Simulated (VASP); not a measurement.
# Sn2Pb in VASP: a series of runs, part 2 of 2

VASP 6.6.1.

### Step 6. Single point, PBE

This run uses another cell than the first one, of the same volume but with other edges.

The input, INCAR:

```
SYSTEM = Sn2Pb
PREC     = Accurate       ! precision mode
ENCUT    = 520            ! plane-wave cutoff, eV
EDIFF    = 1E-7           ! SCF threshold, eV
ISMEAR   = 0              ! smearing method
SIGMA    = 0.1            ! smearing width, eV
LREAL    = .False.        ! projectors in reciprocal space
LASPH    = .True.         ! aspherical terms in the spheres
NELM     = 100            ! most SCF steps
ALGO     = Fast           ! electronic algorithm
ISIF     = 2              ! what is computed and relaxed
LWAVE    = .False.        ! write WAVECAR
LCHARG   = .False.        ! write CHGCAR
GGA      = PE             ! functional
NBANDS   = 28             ! bands
```

The input, KPOINTS:

```
Automatic mesh
0
Gamma
  12 12 4
  0 0 0
```

The input, POSCAR:

```
Sn2Pb
1.0
    3.3238181334      0.0000000000      0.0000000000
   -1.6619090667      2.8785109411      0.0000000000
    0.0000000000      0.0000000000      9.3959794444
Sn Pb
2 1
Direct
    0.0000000000      0.0000000000      0.3380471221
    0.0000000000      0.0000000000      0.6619528779
    0.0000000000      0.0000000000      0.0000000000
```

Potentials or basis: VASP PAW PBE potentials, release 64 (Sn_d, Pb_d).

Started as:

```sh
> cat potpaw_PBE.64/Sn_d/POTCAR potpaw_PBE.64/Pb_d/POTCAR > POTCAR
> mpirun -np 1 vasp_std > vasp.out
```

OUTCAR:

```text
SYSTEM = Sn2Pb
   PREC = Accurate
   ENCUT = 520
   EDIFF = 1E-7
   ISMEAR = 0
   LREAL = .False.
   LASPH = .True.
   NELM = 100
   ISIF = 2
   GGA = PE

 ion  position               nearest neighbor table
   1  0.000  0.000  0.338-   2 3.04   3 3.18
   2  0.000  0.000  0.662-   1 3.04   3 3.18
   3  0.000  0.000  0.000-   1 3.18   2 3.18

  LATTYP: Found a hexagonal cell.
 ALAT       =     3.3238181334
 C/A-ratio  =     2.8268632841

  Lattice vectors:

 A1 = (   3.3238181334,   0.0000000000,   0.0000000000)
 A2 = (  -1.6619090667,   2.8785109411,   0.0000000000)
 A3 = (   0.0000000000,   0.0000000000,   9.3959794444)

Analysis of symmetry for initial positions (statically):
[... 6 lines left out ...]

 Subroutine GETGRP returns: Found 24 space group operations
 (whereof 24 operations were pure point group operations)
 out of a pool of 24 trial point group operations.

The static configuration has the point symmetry D_6h.

Analysis of symmetry for dynamics (positions and initial velocities):
[... 6 lines left out ...]

[... 143 lines left out ...]
 NGX is ok and might be reduce to    28

 number of electron      42.0000011 magnetization

 Free energy of the ion-electron system (eV)
  ---------------------------------------------------
  ext. energy  EPLUGINS =         0.00000000
  ---------------------------------------------------
  free energy    TOTEN  =       -11.03915217 eV

  energy without entropy =      -11.03162281  energy(sigma->0) =      -11.03538749

 E-fermi :   6.9258     XC(G=0):  -9.9600

 val. band max:        6.8917012466   @ k =   0.3333   0.3333   0.5000
 cond. band min:       6.9636033621   @ k =   0.3333   0.3333   0.2500
 fundamental gap:      0.0719021155
 Fermi energy:         6.9257508592

 k-point     1 :       0.0000    0.0000    0.0000
  band No.  band energies     occupation
      1     -14.5525      2.00000
      2     -14.4659      2.00000
      3     -14.4659      2.00000
      4     -14.4586      2.00000
      5     -14.4586      2.00000
      6     -14.3836      2.00000
[... 733 lines left out ...]
     27      12.8003      0.00000
     28      12.9548      0.00000

 [... further k-points ...]
[... 5 lines left out ...]
  --------------------------------------------------------------------------------------
  -------------------------------------------------------------------------------------
  Total       -0.0342358     -0.0342358     -0.0161230      0.0000000     -0.0000000      0.0000000
  in kB       -0.6101609     -0.6101609     -0.2873488      0.0000000     -0.0000000      0.0000000
  external PRESSURE =      -0.5025568 kB  Pullay stress =       0.0000000 kB

 VOLUME and BASIS-vectors are now :
 -----------------------------------------------------------------------------
  energy-cutoff  :      520.00
  volume of cell :       89.90
      direct lattice vectors                 reciprocal lattice vectors
     3.323818133  0.000000000  0.000000000     0.300858820  0.173700920  0.000000000
    -1.661909067  2.878510941  0.000000000     0.000000000  0.347401841  0.000000000
     0.000000000  0.000000000  9.395979444     0.000000000  0.000000000  0.106428500

 POSITION                                       TOTAL-FORCE (eV/Angst)
 -----------------------------------------------------------------------------------
      0.00000      0.00000      3.17628         0.000000     -0.000000     -0.000406
      0.00000      0.00000      6.21970        -0.000000      0.000000      0.000406
      0.00000      0.00000      0.00000         0.000000      0.000000      0.000000
 -----------------------------------------------------------------------------------
    total drift:                               -0.000000     -0.000000      0.000000

  FREE ENERGIE OF THE ION-ELECTRON SYSTEM (eV)
  ---------------------------------------------------
  free  energy   TOTEN  =       -11.0391521680 eV

  energy  without entropy=      -11.0316228052  energy(sigma->0) =      -11.03538749
```

It took 2.8 min on 1 thread of Intel Xeon Platinum 8259CL at 2.50GHz (Skylake/Cascade Lake), shared host; peak memory 0.3 GiB.

Results:

| Property | Result |
| --- | --- |
| Free energy | -11.0392 eV |
| Pressure | -0.1 GPa |
| Band gap on the k mesh | zero (band 21 reaches 12.16 eV, above the bottom of band 22 at 5.09 eV) |

Levels at points of the mesh, in eV from the Fermi level:
```csv
k point,band 17,band 18,band 19,band 20,band 21,band 22,band 23,band 24,band 25,band 26
"(0.00, 0.00, 0.00)",-9.53,-8.73,-2.38,-2.17,5.09,6.60,6.60,8.21,8.21,8.61
"(0.50, 0.00, 0.00)",-5.93,-5.03,-4.14,-2.73,-2.58,0.75,1.19,3.25,4.73,4.78
"(0.00, 0.00, 0.50)",-10.10,-7.95,-4.36,1.55,1.75,6.88,6.88,7.38,7.38,9.30
"(0.50, 0.00, 0.50)",-6.46,-4.13,-3.76,-3.68,-1.86,-1.35,3.42,3.56,3.86,4.98
```

Caveat: spin-orbit coupling is left out, which moves the levels of the heavy elements.

### Step 7. Relaxation of cell and atoms, PBE

This run uses another cell than the first one, of 30.61 Å³/atom, 1.023 times its volume.

The input, INCAR:

```
PREC = Accurate
ENCUT = 600
EDIFF = 1E-7
ISMEAR = 0
SIGMA = 0.2
LREAL = F
LASPH = T
NELM = 60
ALGO = Normal
ISIF = 3
LWAVE = F
LCHARG = F
GGA = PE
IBRION = 2
NSW = 36
EDIFFG = -0.08
```

The input, KPOINTS:

```
Automatic mesh
0
Gamma
  6 6 3
```

The input, POSCAR:

```
Sn2Pb
1.0
    3.6815180700      0.0000000000      0.0000000000
   -1.8407590400      3.1882881700      0.0000000000
    0.0000000000      0.0000000000      7.8231656500
Sn Pb
2 1
Direct
    0.0000000000      0.0000000000      0.2694311700
    0.0000000000      0.0000000000      0.7438638400
    0.0000000000      0.0000000000      0.0061057400
```

Started as:

```sh
> cat potpaw_PBE.64/Sn_d/POTCAR potpaw_PBE.64/Pb_d/POTCAR > POTCAR
> mpirun -np 1 vasp_std > vasp.out
```

Wall time 8 min (1 thread of Intel Xeon Platinum 8259CL at 2.50GHz (Skylake/Cascade Lake), shared host); peak memory 0.26 GiB.

The run converged. Its results:

```yaml
Free_energy: -11.1398 eV
Relaxed_volume: 30.16 Å³/atom
Relaxed_cell: a = 3.283 Å, b = 3.283 Å, c = 9.696 Å, α = 90.00°, β = 90.00°, γ = 120.00°
Space_group_after_relaxing_to_0.05_Å: P6/mmm (No. 191)
Energy_gained_by_relaxing: 4102.6 meV/atom
Ionic_steps: 15
Pressure_after_relaxing: -0.1 GPa
Largest_force_after_relaxing: 0.022 eV/Å
```

Forces in eV/Å, atoms in the order of the input:
```
Sn   0.000  0.000 -0.002
Sn   0.000  0.000  0.022
Pb   0.000  0.000 -0.020
```

Stress tensor (GPa, compression positive):
```
-0.18  0.00  0.00
 0.00 -0.18  0.00
 0.00  0.00  0.06
```

Step by step:
```csv
step,energy change (eV),largest force (eV/Å),pressure (GPa),volume (Å³)
1,0.0000,22.5318,52.78,91.83
2,2.1845,0.5546,-30.22,226.98
3,-10.4980,0.3619,-5.71,155.46
4,-10.5272,0.3451,-5.72,153.84
5,-11.3636,0.2185,-6.14,122.77
6,-11.5836,0.1293,-3.55,107.29
7,-11.6115,0.2959,-5.01,112.78
8,-11.6208,0.2727,-4.64,111.09
9,-12.1612,0.2969,-2.73,97.80
10,-12.2962,0.2818,0.37,89.77
11,-12.2962,0.2832,0.58,89.36
12,-12.3042,0.1677,0.10,90.23
13,-12.3048,0.1311,-0.06,90.54
14,-12.3068,0.0864,-0.08,90.52
15,-12.3078,0.0219,-0.10,90.49
```

Final structure:
```
Sn Pb
1.0
     3.28283    0.00000    0.00000
    -1.64141    2.84301    0.00000
     0.00000    0.00000    9.69563
Sn Pb
2 1
Cartesian
  0.0000 0.0000 3.3349
  -1.6414 2.8430 6.4821
  0.0000 0.0000 0.0668
```

Levels at points of the mesh, in eV from the Fermi level:
```csv
k point,band 19,band 20,band 21,band 22,band 23,band 24
"(0.00, 0.00, 0.00)",-2.90,-2.66,3.96,6.83,6.83,7.60
"(0.50, 0.00, 0.00)",-4.38,-3.06,-3.05,0.39,0.84,3.30
```

Caveat: the bands computed are all filled at some k points, so no gap is given; spin-orbit coupling is left out, which moves the levels of the heavy elements; the relaxation stopped at a loose force limit of 0.08 eV/Å, so its end isn't a converged minimum.

### Step 8. The runs side by side

| task | cell | k mesh | cutoff (eV) | smearing | gap on the mesh (eV) | pressure (GPa) |
| --- | --- | --- | --- | --- | --- | --- |
| single point | a = 5.735, b = 5.735, c = 3.150 Å, angles 90.0, 90.0, 120.0°, 3 atoms | 6 × 6 × 12 | 520 | gaussian 0.1 eV | none | -0.1 |
| single point | a = 5.606, b = 5.606, c = 3.306 Å, angles 90.0, 90.0, 120.0°, 3 atoms | 6 × 6 × 12 | 520 | gaussian 0.1 eV | none | -1.3 |
| single point | a = 5.660, b = 5.660, c = 3.337 Å, angles 90.0, 90.0, 120.0°, 3 atoms | 6 × 6 × 12 | 520 | gaussian 0.1 eV | none | -2.4 |
| single point | a = 5.730, b = 5.730, c = 3.379 Å, angles 90.0, 90.0, 120.0°, 3 atoms | 6 × 6 × 12 | 520 | gaussian 0.1 eV | none | -3.6 |
| single point | a = 3.324, b = 3.324, c = 9.396 Å, angles 90.0, 90.0, 120.0°, 3 atoms | 12 × 12 × 4 | 520 | gaussian 0.1 eV | none | -0.1 |
| relaxation of cell and atoms | relaxed from a = 3.682, b = 3.682, c = 7.823 Å, angles 90.0, 90.0, 120.0°, 3 atoms | 6 × 6 × 3 | 600 | gaussian 0.2 eV | - | -0.1 |

Alike in all rows: level PBE; potentials or basis VASP PAW PBE potentials, release 64 (Sn_d, Pb_d); no spin polarisation.

Caveats: spin-orbit coupling is left out, which moves the levels of the heavy elements; the bands computed are all filled at some k points, so no gap is given (some runs); the relaxation stopped at a loose force limit of 0.08 eV/Å, so its end isn't a converged minimum (some runs).

Absolute energies hang on the potentials; compare differences alone.

The «fundamental gap» in VASP's log is the distance between the sampled levels on either side of the Fermi energy, which even a metal has on a finite mesh.

Checking the settings:

The output of one of the VASP runs behind these results (Sn2Pb, PBE, 6×6×3 mesh) holds a warning:

```
Your highest band is occupied at some k-points! Unless you are
performing a calculation for an insulator or semiconductor, without
unoccupied bands, you have included TOO FEW BANDS!! Please increase
the parameter NBANDS in file INCAR to ensure that the highest band
is unoccupied at all k-points. It is always recommended to include
a few unoccupied bands to accelerate the convergence of
molecular-dynamics runs (even for insulators or semiconductors),
since the presence of unoccupied bands improves wavefunction
prediction and helps to suppress 'band-crossings'.
```

With 25 bands the highest one wasn't always empty. A run without an empty band can't tell whether further states should be occupied, and if they should, its results are off.

The run was repeated with this line in the INCAR, all else as before:

```
NBANDS = 35
```

The warning no longer appears.

|  | first run | second run |
| --- | --- | --- |
| energy per atom, σ → 0 (eV) | -3.7094 | -3.7094 |
| relaxed volume per atom (Å³) | 30.16 | 30.18 |
| relaxed length of the first cell vector (Å) | 3.283 | 3.283 |
| relaxed length of the third cell vector (Å) | 9.696 | 9.699 |

Here the values hardly move, which could only be known by checking.

Both runs used VASP 6.6.1, the later one in a build with local bug fixes. The second took 9.0 min on one core of an Intel Xeon Platinum 8259CL, on a shared host.
